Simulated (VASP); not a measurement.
# Driving VASP from ASE on Zr (Zirconium), part 2 of 3

Do ASE scripts that read Zr (Zirconium) from different structure formats give one answer, and do several routes find one equilibrium volume? All runs use LDA. Left out of this account: at least 1 further run (self-consistent run: a reference on another mesh). The start is a cell from a database of measured crystal structures.

VASP 6.6.1; LDA; plane waves and PAW (Zr_sv).

So far. Step 2 (Total energy, forces and stress (LDA, through ASE)): The pressure is -6.18 GPa and the largest force 0.000 eV/Å, so the cell is not at a minimum at these settings. Step 3 (A single point (LDA, through ASE)): The energy lies -2.90 meV an atom from the first script, on another mesh.

**4. Full relaxation (LDA, through ASE)**

Properties are meant for the cell that this level of theory prefers, so cell and atoms are relaxed first (ISIF = 3) until forces and stress are small; EDIFFG sets the threshold.

Contents of run.py:

```python
import numpy as np
from ase.calculators.vasp import Vasp
from ase import Atoms

atoms = Atoms(['Zr', 'Zr'],
              cell=[[3.232, 0.0, 0.0], [-1.616, 2.7989941, 0.0], [0.0, 0.0, 5.147]],
              scaled_positions=[[0.33333333, 0.66666667, 0.25], [0.66666667, 0.33333333, 0.75]],
              pbc=True)

calc = Vasp(
    xc='lda',
    pp='LDA',
    prec='Accurate',
    encut=400,
    ediff=1e-06,
    nelm=100,
    ismear=-1,
    sigma=0.05,
    lreal=False,
    algo='Normal',
    nbands=18,
    lasph=True,
    lorbit=11,
    lwave=False,
    lcharg=False,
    kpar=2,
    ibrion=2,
    nsw=60,
    isif=3,
    ediffg=-0.01,
    pp_version='64',
    setups={'Zr': '_sv'},
    kpts=(14, 14, 8),
    gamma=True,
    txt='vasp.out',
)
atoms.calc = calc

print("energy (eV):", round(atoms.get_potential_energy(), 6))
print("Fermi level (eV):", round(calc.get_fermi_level(), 4))
print("forces (eV/A):")
print(np.round(atoms.get_forces(), 4))
print("stress (GPa, Voigt, tension positive):", np.round(atoms.get_stress() * 160.21766, 3))
print("cell (A, degrees):", np.round(atoms.cell.cellpar(), 4))
print("volume (A^3):", round(atoms.get_volume(), 4))
print("positions:")
print(np.round(atoms.get_scaled_positions(), 5))
```

PAW data sets: Zr_sv (LDA family, release 64).

Started as:

```
$ export ASE_VASP_COMMAND="mpirun -np 2 vasp_std"
$ python run.py
```

Log:

```text
energy (eV): -18.584534
Fermi level (eV): 9.5687
forces (eV/A):
[[-0.  0. -0.]
 [ 0. -0.  0.]]
stress (GPa, Voigt, tension positive): [-0.022 -0.022 -0.062 -0.    -0.    -0.   ]
cell (A, degrees): [  3.1425   3.1425   5.0916  90.      90.     120.    ]
volume (A^3): 43.544
positions:
[[0.33333 0.66667 0.25   ]
 [0.66667 0.33333 0.75   ]]
```

Elapsed: 4 min, on 2 MPI ranks of AMD EPYC 7R43, shared host; peak memory 0.29 GiB.

ASE turned this into the INCAR:

```
ENCUT = 400.000000
SIGMA = 0.050000
EDIFF = 1.00e-06
EDIFFG = -1.00e-02
ALGO = Normal
PREC = Accurate
IBRION = 2
ISIF = 3
ISMEAR = -1
KPAR = 2
LORBIT = 11
NBANDS = 18
NELM = 100
NSW = 60
LASPH = .TRUE.
LCHARG = .FALSE.
LWAVE = .FALSE.
LREAL = .FALSE.
```

ASE turned this into the KPOINTS:

```
KPOINTS created by Atomic Simulation Environment
0
Gamma
14 14 8
0 0 0
```

VASP's own log, vasp.out:

```text
[... set-up lines as in an earlier step ...]
 entering main loop
       N       E                     dE             d eps       ncg     rms          rms(c)
[... 11 cycles as in an earlier step ...]
   1 F= -.18532380E+02 E0= -.18522922E+02  d E =-.185324E+02
 curvature:   0.00 expect dE= 0.000E+00 dE for cont linesearch  0.000E+00
 trial: gam= 0.00000 g(F)=  0.197E-43 g(S)=  0.234E+00 ort = 0.000E+00 (trialstep = 0.100E+01)
 search vector abs. value=  0.234E+00
 bond charge predicted
       N       E                     dE             d eps       ncg     rms          rms(c)
DAV:   1    -0.223026004259E+02   -0.37702E+01   -0.12028E+02  5056   0.102E+02    0.221E+01
DAV:   2    -0.189186925966E+02    0.33839E+01   -0.88910E+00  4480   0.264E+01    0.563E+00
DAV:   3    -0.183604914089E+02    0.55820E+00   -0.37180E+00  6134   0.132E+01    0.411E+00
DAV:   4    -0.184618394986E+02   -0.10135E+00   -0.29629E-01  6188   0.208E+00    0.162E+00
DAV:   5    -0.185270279038E+02   -0.65188E-01   -0.26191E-01  6364   0.262E+00    0.486E-01
DAV:   6    -0.185254169607E+02    0.16109E-02   -0.89732E-03  5902   0.704E-01    0.176E-01
DAV:   7    -0.185255593957E+02   -0.14243E-03   -0.94438E-04  6434   0.262E-01    0.398E-02
DAV:   8    -0.185255448132E+02    0.14583E-04   -0.23304E-05  4690   0.540E-02    0.708E-03
DAV:   9    -0.185255491517E+02   -0.43385E-05   -0.91696E-06  6262   0.168E-02    0.482E-04
DAV:  10    -0.185255491968E+02   -0.45119E-07   -0.13795E-07  2368   0.301E-03
   2 F= -.18525549E+02 E0= -.18516888E+02  d E =0.683068E-02
[...]
3 F= -.18592142E+02 E0= -.18582813E+02  d E =-.597618E-01
[...]
4 F= -.18592146E+02 E0= -.18582826E+02  d E =-.597666E-01
[...]
5 F= -.18593430E+02 E0= -.18584077E+02  d E =-.128312E-02
[...]
6 F= -.18593863E+02 E0= -.18584514E+02  d E =-.171657E-02
 curvature:  -0.88 expect dE=-0.164E-04 dE for cont linesearch -0.108E-04
 ZBRENT: extrapolating
 opt :   1.8185  next Energy=   -18.593875 (dE=-0.173E-02)
 bond charge predicted
       N       E                     dE             d eps       ncg     rms          rms(c)
DAV:   1    -0.185940732934E+02   -0.21072E-03   -0.11021E-02  4320   0.901E-01    0.782E-02
DAV:   2    -0.185939189273E+02    0.15437E-03   -0.35052E-04  4666   0.136E-01    0.352E-02
DAV:   3    -0.185938787698E+02    0.40158E-04   -0.14507E-04  5364   0.795E-02    0.606E-03
DAV:   4    -0.185938790148E+02   -0.24507E-06   -0.22193E-06  3784   0.134E-02
   7 F= -.18593879E+02 E0= -.18584534E+02  d E =-.173257E-02
 curvature:  -0.96 expect dE=-0.821E-05 dE for cont linesearch -0.154E-05
 trial: gam=-0.03481 g(F)=  0.846E-43 g(S)=  0.858E-05 ort = 0.558E-04 (trialstep = 0.108E+01)
 search vector abs. value=  0.704E-05
 reached required accuracy - stopping structural energy minimisation
```

From OUTCAR (step 4):

```text
 Found    120 irreducible k-points:

   NELECT =      24.0000    total number of electrons

 E-fermi :   9.5687

 k-point     1 :       0.0000    0.0000    0.0000
  band No.  band energies     occupation
    ...
      6     -16.4339      2.00000
      7     -16.4117      2.00000
      8     -16.4117      2.00000
      9       3.8230      2.00000
     10       6.3388      2.00000
     11      10.4158      0.00000
     12      10.4289      0.00000
     13      10.4289      0.00000
     14      10.9519      0.00000
     15      11.1442      0.00000
    ...

 k-point     2 :       0.0714    0.0000    0.0000
  band No.  band energies     occupation
    ...
      6     -16.4598      2.00000
      7     -16.4414      2.00000
      8     -16.4180      2.00000
      9       3.9807      2.00000
     10       6.4867      2.00000
     11       9.9985      0.00037
     12      10.5759      0.00000
     13      10.6100      0.00000
     14      10.7591      0.00000
     15      11.0064      0.00000
    ...

  Total        0.0059338      0.0059338      0.0168952      0.0000000     -0.0000000      0.0000000
  in kB        0.2183295      0.2183295      0.6216508      0.0000000     -0.0000000      0.0000000
  external PRESSURE =       0.3527699 kB  Pullay stress =       0.0000000 kB

  energy-cutoff  :      400.00
  volume of cell :       43.54
      direct lattice vectors                 reciprocal lattice vectors
     3.142462517 -0.000000000  0.000000000     0.318221775  0.183725428  0.000000000
    -1.571231259  2.721452366 -0.000000000     0.000000000  0.367450855  0.000000000
     0.000000000 -0.000000000  5.091637873    -0.000000000  0.000000000  0.196400456

 POSITION                                       TOTAL-FORCE (eV/Angst)
 -----------------------------------------------------------------------------------
     -0.00000      1.81430      1.27291        -0.000000      0.000000     -0.000000
      1.57123      0.90715      3.81873         0.000000     -0.000000      0.000000
 -----------------------------------------------------------------------------------
    total drift:                               -0.000010      0.000006     -0.000000

  FREE ENERGIE OF THE ION-ELECTRON SYSTEM (eV)
  ---------------------------------------------------
  free  energy   TOTEN  =       -18.5938790148 eV

  energy  without entropy=      -18.5751892313  energy(sigma->0) =      -18.58453412

 reached required accuracy - stopping structural energy minimisation

 total charge
# of ion       s       p       d       tot
------------------------------------------
    1        2.249   5.958   1.724   9.931
    2        2.249   5.958   1.724   9.931
--------------------------------------------------
tot          4.497  11.916   3.448  19.861

[... 8 parts as in an earlier step ...]

[... 5 further parts left out ...]
```

The run keeps the 24 symmetry operations of its start, so it cannot find a distortion of lower symmetry.

The steps of the relaxation:

```
step  energy less that of the first step (eV)  largest force (eV/Å)  pressure (GPa)  volume (Å³)
   1                                   0.0000                0.0000           -6.18        46.56
   2                                   0.0068                0.0000            7.87        40.76
   3                                  -0.0598                0.0000           -0.05        43.65
   4                                  -0.0598                0.0000            0.08        43.59
   5                                  -0.0611                0.0000            0.05        43.57
   6                                  -0.0615                0.0000            0.03        43.55
   7                                  -0.0615                0.0000            0.04        43.54
```

```
conventional cell, symmetrised  before  after  change
                         a (Å)   3.232  3.142  -2.8 %
                         b (Å)   3.232  3.142  -2.8 %
                         c (Å)   5.147  5.092  -1.1 %
              volume (Å³/atom)   23.28  21.77  -6.5 %
```

Final coordinates:

```cif
data_structure
_symmetry_space_group_name_H-M 'P 1'
_symmetry_Int_Tables_number 1
_cell_length_a 3.1425
_cell_length_b 3.1425
_cell_length_c 5.0916
_cell_angle_alpha 90.000
_cell_angle_beta 90.000
_cell_angle_gamma 120.000
_cell_volume 43.54
loop_
_atom_site_label
_atom_site_type_symbol
_atom_site_fract_x
_atom_site_fract_y
_atom_site_fract_z
_atom_site_occupancy
Zr1 Zr 0.33333 0.66667 0.25000 1
Zr2 Zr 0.66667 0.33333 0.75000 1
```

This step gave:

| Property | Result |
| --- | --- |
| irreducible k-points | 120 |
| free energy (TOTEN) | -18.59 eV |
| energy at zero smearing | -18.58 eV |
| Fermi energy | 9.569 eV |
| pressure | 0.03528 GPa |
| SCF cycles over all ionic steps | 50 |

It ends with forces that vanish by symmetry and a pressure of 0.04 GPa.

**5. Equation of state by an ASE loop (LDA)**

An ASE loop scales the volume at fixed shape and fractional positions and fits the energies, which gives the bulk modulus of a clamped cell from energies alone.

Contents of run.py:

```python
import numpy as np
from ase.calculators.vasp import Vasp
from ase.io import read
from ase.eos import EquationOfState
from ase.units import GPa

atoms = read('structure.vasp')

calc = Vasp(
    xc='lda',
    pp='LDA',
    prec='Accurate',
    encut=400,
    ediff=1e-06,
    nelm=100,
    ismear=-1,
    sigma=0.05,
    lreal=False,
    algo='Normal',
    nbands=18,
    lasph=True,
    lorbit=11,
    lwave=False,
    lcharg=False,
    kpar=2,
    isif=2,
    pp_version='64',
    setups={'Zr': '_sv'},
    kpts=(14, 14, 8),
    gamma=True,
    txt='vasp.out',
)
atoms.calc = calc

cell, volumes, energies = atoms.get_cell(), [], []
for x in [0.94, 0.96, 0.98, 1.0, 1.02, 1.04, 1.06]:
    atoms.set_cell(cell * x ** (1 / 3), scale_atoms=True)
    volumes.append(atoms.get_volume())
    energies.append(atoms.get_potential_energy())
    print(f"{x:.2f}  V = {volumes[-1]:.4f} A^3  E = {energies[-1]:.6f} eV")
v0, e0, b0 = EquationOfState(volumes, energies, eos="birchmurnaghan").fit()
print(f"V0 = {v0:.4f} A^3  E0 = {e0:.6f} eV  B0 = {b0 / GPa:.2f} GPa")
```

Contents of structure.vasp:

```
Zr
1.0
    3.2320000000      0.0000000000      0.0000000000
   -1.6160000000      2.7989941050      0.0000000000
    0.0000000000      0.0000000000      5.1470000000
Zr
2
Direct
    0.3333333333      0.6666666667      0.2500000000
    0.6666666667      0.3333333333      0.7500000000
```

Log:

```text
<dir> UserWarning: The minimum volume of your fit is not in your volumes.  You may not have a minimum in your dataset!
  warnings.warn(
0.94  V = 43.7679 A^3  E = -18.578308 eV
0.96  V = 44.6991 A^3  E = -18.571127 eV
0.98  V = 45.6303 A^3  E = -18.552327 eV
1.00  V = 46.5616 A^3  E = -18.522922 eV
1.02  V = 47.4928 A^3  E = -18.483806 eV
1.04  V = 48.4240 A^3  E = -18.435786 eV
1.06  V = 49.3553 A^3  E = -18.379642 eV
V0 = 43.6921 A^3  E0 = -18.578351 eV  B0 = 103.05 GPa
```

Elapsed: 6.6 min, on 2 MPI ranks; peak memory 0.28 GiB.

ASE turned this into the INCAR:

```
ENCUT = 400.000000
SIGMA = 0.050000
EDIFF = 1.00e-06
ALGO = Normal
PREC = Accurate
ISIF = 2
ISMEAR = -1
KPAR = 2
LORBIT = 11
NBANDS = 18
NELM = 100
LASPH = .TRUE.
LCHARG = .FALSE.
LWAVE = .FALSE.
LREAL = .FALSE.
```

ASE turned this into the KPOINTS:

```
KPOINTS created by Atomic Simulation Environment
0
Gamma
14 14 8
0 0 0
```

VASP's own log, vasp.out (the last of its runs):

```text
[banner, memory and clock lines left out]
running    2 mpi-ranks, on    1 nodes
 distrk:  each k-point on    1 cores,    2 groups
 distr:  one band on    1 cores,    1 groups

 POSCAR found type information on POSCAR Zr
 POSCAR found :  1 types and       2 ions
 LDA part: xc-table for (Slater(with rela. corr.)+CA(PZ))
 , standard interpolation
 POSCAR, INCAR and KPOINTS ok, starting setup
 FFT: planning ... GRIDC
 FFT: planning ... GRID_SOFT
 FFT: planning ... GRID
 WAVECAR not read
 WARNING: random wavefunctions but no delay for mixing, default for NELMDL
 entering main loop
       N       E                     dE             d eps       ncg     rms          rms(c)
DAV:   1     0.176491791830E+03    0.17649E+03   -0.11810E+04  4360   0.109E+03
DAV:   2    -0.543956471285E+01   -0.18193E+03   -0.17932E+03  5168   0.340E+02
DAV:   3    -0.189684995949E+02   -0.13529E+02   -0.13408E+02  7798   0.635E+01
[... 6 lines left out ...]
DAV:  10    -0.183889303745E+02    0.87088E-05   -0.61931E-05  5948   0.400E-02    0.221E-02
DAV:  11    -0.183889320093E+02   -0.16348E-05   -0.65785E-06  4852   0.289E-02    0.136E-03
DAV:  12    -0.183889319645E+02    0.44798E-07   -0.26978E-07  2660   0.413E-03
   1 F= -.18388932E+02 E0= -.18379642E+02  d E =-.185802E-01
```

Parts of OUTCAR (step 5):

```text
   ENCUT  =  400.0 eV  29.40 Ry    5.42 a.u.   5.37  5.37  8.56*2*pi/ulx,y,z

   NELECT =      24.0000    total number of electrons

 E-fermi :   8.1654

 k-point     1 :       0.0000    0.0000    0.0000
  band No.  band energies     occupation
    ...
      6     -18.2494      2.00000
      7     -18.2396      2.00000
      8     -18.2396      2.00000
      9       2.6379      2.00000
     10       5.2747      2.00000
     11       8.9724      0.00000
     12       8.9724      0.00000
     13       9.1113      0.00000
     14       9.2106      0.00000
     15       9.6079      0.00000
    ...

  Total       -3.2665590     -3.2665590     -3.2395276      0.0000000      0.0000000      0.0000000
  in kB     -106.0395113   -106.0395113   -105.1620137      0.0000000      0.0000000      0.0000000
  external PRESSURE =    -105.7470121 kB  Pullay stress =       0.0000000 kB

 POSITION                                       TOTAL-FORCE (eV/Angst)
 -----------------------------------------------------------------------------------
     -0.00000      1.90259      1.31199         0.000000     -0.000000      0.000000
      1.64769      0.95130      3.93596        -0.000000      0.000000      0.000000
 -----------------------------------------------------------------------------------
    total drift:                                0.000000     -0.000000      0.000000

  FREE ENERGIE OF THE ION-ELECTRON SYSTEM (eV)
  ---------------------------------------------------
  free  energy   TOTEN  =       -18.3889319645 eV

  energy  without entropy=      -18.3703517452  energy(sigma->0) =      -18.37964185

[... 4 parts as in an earlier step ...]

[... 12 further parts left out ...]
```

The minimum lies outside the volumes of the loop, so the fit is an extrapolation and is not used; the loop should be centred on a relaxed cell.

**6. Relaxation driven by ASE (LDA)**

Here ASE drives the relaxation and calls VASP for forces and stress at each step.

Contents of run.py:

```python
import numpy as np
from ase.calculators.vasp import Vasp
from ase import Atoms
from ase.optimize import BFGS
from ase.filters import FrechetCellFilter

atoms = Atoms(['Zr', 'Zr'],
              cell=[[3.232, 0.0, 0.0], [-1.616, 2.7989941, 0.0], [0.0, 0.0, 5.147]],
              scaled_positions=[[0.33333333, 0.66666667, 0.25], [0.66666667, 0.33333333, 0.75]],
              pbc=True)

calc = Vasp(
    xc='lda',
    pp='LDA',
    prec='Accurate',
    encut=400,
    ediff=1e-06,
    nelm=100,
    ismear=-1,
    sigma=0.05,
    lreal=False,
    algo='Normal',
    nbands=18,
    lasph=True,
    lorbit=11,
    lwave=False,
    lcharg=False,
    kpar=2,
    isif=2,
    pp_version='64',
    setups={'Zr': '_sv'},
    kpts=(14, 14, 8),
    gamma=True,
    txt='vasp.out',
)
atoms.calc = calc

BFGS(FrechetCellFilter(atoms)).run(fmax=0.02, steps=30)
print("cell (A, degrees):", np.round(atoms.cell.cellpar(), 4))
print("volume (A^3):", round(atoms.get_volume(), 4))
print("energy (eV):", round(atoms.get_potential_energy(), 6))
print("Fermi level (eV):", round(calc.get_fermi_level(), 4))
print("forces (eV/A):")
print(np.round(atoms.get_forces(), 4))
print("stress (GPa, Voigt, tension positive):", np.round(atoms.get_stress() * 160.21766, 3))
```

Log:

```text
Step     Time          Energy          fmax
BFGS:    0 --:--:--      -18.532380        0.927298
BFGS:    1 --:--:--      -18.560749        0.681323
BFGS:    2 --:--:--      -18.588070        0.141098
BFGS:    3 --:--:--      -18.588495        0.103941
BFGS:    4 --:--:--      -18.589375        0.066198
BFGS:    5 --:--:--      -18.589805        0.049127
BFGS:    6 --:--:--      -18.589855        0.016061
cell (A, degrees): [  3.1416   3.1416   5.0952  90.      90.     120.    ]
volume (A^3): 43.5504
energy (eV): -18.580511
Fermi level (eV): 9.5667
forces (eV/A):
[[-0. -0.  0.]
 [ 0.  0.  0.]]
stress (GPa, Voigt, tension positive): [ 0.115  0.115  0.118 -0.    -0.    -0.   ]
```

Run time: 6.8 min. Hardware: 2 MPI ranks; peak memory 0.24 GiB.

The INCAR that ASE wrote:

```
ENCUT = 400.000000
SIGMA = 0.050000
EDIFF = 1.00e-06
ALGO = Normal
PREC = Accurate
ISIF = 2
ISMEAR = -1
KPAR = 2
LORBIT = 11
NBANDS = 18
NELM = 100
LASPH = .TRUE.
LCHARG = .FALSE.
LWAVE = .FALSE.
LREAL = .FALSE.
```

ASE turned this into the KPOINTS:

```
KPOINTS created by Atomic Simulation Environment
0
Gamma
14 14 8
0 0 0
```

VASP's own log, vasp.out (the last of its runs):

```text
[... set-up lines as in an earlier step ...]
 entering main loop
       N       E                     dE             d eps       ncg     rms          rms(c)
DAV:   1     0.181465015838E+03    0.18147E+03   -0.11869E+04  4352   0.110E+03
DAV:   2    -0.524322197053E+01   -0.18671E+03   -0.18367E+03  5114   0.346E+02
DAV:   3    -0.189897180267E+02   -0.13746E+02   -0.13632E+02  7790   0.661E+01
[... 3 lines left out ...]
DAV:   7    -0.185868970542E+02    0.11351E+00   -0.56915E-01  6250   0.497E+00    0.107E+00
DAV:   8    -0.185896562549E+02   -0.27592E-02   -0.32698E-02  5778   0.147E+00    0.255E-01
DAV:   9    -0.185898688683E+02   -0.21261E-03   -0.10793E-03  5330   0.298E-01    0.346E-02
DAV:  10    -0.185898545144E+02    0.14354E-04   -0.34017E-05  6008   0.399E-02    0.233E-02
DAV:  11    -0.185898547755E+02   -0.26110E-06   -0.70375E-06  4704   0.306E-02
   1 F= -.18589855E+02 E0= -.18580511E+02  d E =-.186879E-01
```

OUTCAR, selected parts (step 6):

```text
   ENCUT  =  400.0 eV  29.40 Ry    5.42 a.u.   5.12  5.12  8.31*2*pi/ulx,y,z

   NELECT =      24.0000    total number of electrons

 E-fermi :   9.5667

 k-point     1 :       0.0000    0.0000    0.0000
  band No.  band energies     occupation
    ...
      6     -16.4367      2.00000
      7     -16.4129      2.00000
      8     -16.4129      2.00000
      9       3.8237      2.00000
     10       6.3384      2.00000
     11      10.4054      0.00000
     12      10.4292      0.00000
     13      10.4292      0.00000
     14      10.9418      0.00000
     15      11.1420      0.00000
    ...

  Total       -0.0311566     -0.0311566     -0.0321230      0.0000000      0.0000000      0.0000000
  in kB       -1.1462223     -1.1462223     -1.1817743      0.0000000      0.0000000      0.0000000
  external PRESSURE =      -1.1580729 kB  Pullay stress =       0.0000000 kB

 POSITION                                       TOTAL-FORCE (eV/Angst)
 -----------------------------------------------------------------------------------
     -0.00000      1.81381      1.27379        -0.000000     -0.000000      0.000000
      1.57080      0.90690      3.82137         0.000000      0.000000      0.000000
 -----------------------------------------------------------------------------------
    total drift:                               -0.000010      0.000006     -0.000000

  FREE ENERGIE OF THE ION-ELECTRON SYSTEM (eV)
  ---------------------------------------------------
  free  energy   TOTEN  =       -18.5898547755 eV

  energy  without entropy=      -18.5711668911  energy(sigma->0) =      -18.58051083

[... 3 parts as in an earlier step ...]

[... 13 further parts left out ...]
```

This step gave:

* optimizer steps: 6
* volume after bfgs: 21.78 Å³/atom

**Correction: the volumes don't enclose the minimum**

The output of the script in step 5 has a warning from the fit:

```text
UserWarning: The minimum volume of your fit is not in your volumes.  You may not have a minimum in your dataset!
```

The volumes run from 43.77 to 49.36 Å³, and the fitted minimum lies outside them, so V0 and B0 are extrapolated. The series was run again and carried on in the same steps to smaller cells, 22 single points in all with the same INCAR and KPOINTS. As before, the given cell is only scaled. These are the seven round the lowest energy:

| volume (Å³) | energy (eV) |
| --- | --- |
| 40.9743 | -18.518834 |
| 41.9055 | -18.553391 |
| 42.8367 | -18.572786 |
| 43.7679 | -18.578308 |
| 44.6991 | -18.571127 |
| 45.6303 | -18.552327 |
| 46.5615 | -18.522924 |

A Birch-Murnaghan fit through them gives V0 = 43.69 Å³ and B0 = 103.1 GPa, where the first fit had 43.69 Å³ and 103.0 GPa. The inner five points alone give 43.69 Å³ and 103.2 GPa, which shows how firm the fit is. The first series took 6.6 min, and the extended one 5 min. The first run was on 2 MPI ranks of AMD EPYC 7R43 (Zen 3), shared host. The new runs used another build of VASP 6.6.1, on 2 MPI ranks of AMD EPYC (Zen 3) in a virtual machine, shared host.

[end of part 2 of 3]

[Lines on the potential files, build, host, timing and source positions are cut from VASP's logs without a mark.]

[Logs are printed without paths, hosts, clocks, repeated set-up lines and the standing remarks that a program may print on its own settings, such as how far it seeks lower states.]

[Hosts, paths, dates, database ids (printed as entryN), source tags and the programs' standing remarks are cut or masked in the printed files.]

[In band tables of VASP the shares of atoms and orbitals are scaled to a sum of 1 inside the atoms' spheres.]
